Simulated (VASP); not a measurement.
Wanted: the native input for a VASP 6.6.1 run.

- Task: dielectric tensor
- Functional: r2SCAN
- Potentials or basis: VASP PAW PBE potentials, release 64 (Si, Ge_d)
- Cutoff: 520 eV
- k mesh: 4 × 4 × 4
- Occupations: gaussian, width 0.01 eV
- Spin: no spin polarisation
- Dipole correction: no
- Further INCAR settings: ALGO = Normal; EDIFF = 1e-08

The structure of Si7Ge lies in POSCAR:

```
Si7Ge
1.0
    5.4684065189      0.0000000000      0.0000000000
    0.0000000000      5.4684065189      0.0000000000
    0.0000000000      0.0000000000      5.4684065189
Si Ge
7 1
Direct
    0.2524916470      0.2524916470      0.2524916470
    0.0000000000      0.5000000000      0.5000000000
    0.5000000000      0.5000000000      0.0000000000
    0.5000000000      0.0000000000      0.5000000000
    0.7475083530      0.2524916470      0.7475083530
    0.7475083530      0.7475083530      0.2524916470
    0.2524916470      0.7475083530      0.7475083530
    0.0000000000      0.0000000000      0.0000000000
```

These files were run (other wordings do the same):

INCAR

```
SYSTEM = Si7Ge
PREC = Accurate ; ENCUT = 520
EDIFF = 1E-8 ; ISMEAR = 0
SIGMA = 0.01 ; LREAL = .FALSE.
LASPH = .TRUE. ; NELM = 100
ALGO = Normal ; ISIF = 2
LWAVE = .FALSE. ; LCHARG = .FALSE.
METAGGA = R2SCAN ; LMIXTAU = .TRUE.
LCALCEPS = .TRUE.
```

KPOINTS

```
Automatic mesh
0
G
  4 4 4
  0 0 0
```

Potentials or basis: VASP PAW PBE potentials, release 64 (Si, Ge_d).

The run is started by

```sh
$ cat potpaw_PBE.64/Si/POTCAR potpaw_PBE.64/Ge_d/POTCAR > POTCAR
$ mpirun -np 1 vasp_std > vasp.out
```

Results of the run:

| Item | Value |
| --- | --- |
| Band gap on the k mesh | 0.60 eV |
| Electronic dielectric tensor (diagonal) | 11.71 |
| Born charges (mean of the diagonal) | Si +0.02, -0.04 (equal values listed once); Ge +0.03 e |

Caveat: the gap is small at this level, so the dielectric constant is sensitive to it; semilocal functionals underestimate gaps, and a narrow one can read as zero.

Wall time 2.1 h on 1 thread of Oxide Virtual Turin-like Processor (shared host), peak memory 0.53 GiB.

A closer look at the VASP input:

The output of the VASP run above holds a warning:

```
One or more components of EFIELD_PEAD are too large for comfort. In
all probability, you are too near to the onset of Zener tunneling.
Possible SOLUTIONS:
) Choose a smaller electric field.
) Use a less dense grid of k-points.
```

The finite field is too strong for this gap and k mesh. Near the onset of Zener tunnelling the polarised state is no longer stable, and the response needn't be linear. A weaker field also needs a tight EDIFF, as the signal shrinks with it.

The run was repeated with this line in the INCAR, and nothing else changed:

```
EFIELD_PEAD = 0.002 0.002 0.002
```

The warning no longer appears.

|  | first run | second run |
| --- | --- | --- |
| electronic dielectric constant, mean of the diagonal | 11.71 | 11.78 |

Here the values hardly move, which could only be known by checking.

Both runs used VASP 6.6.1, the later one in a build with local bug fixes. The second took 33 min on one core of an Intel Xeon 6975P-C, on a shared host.
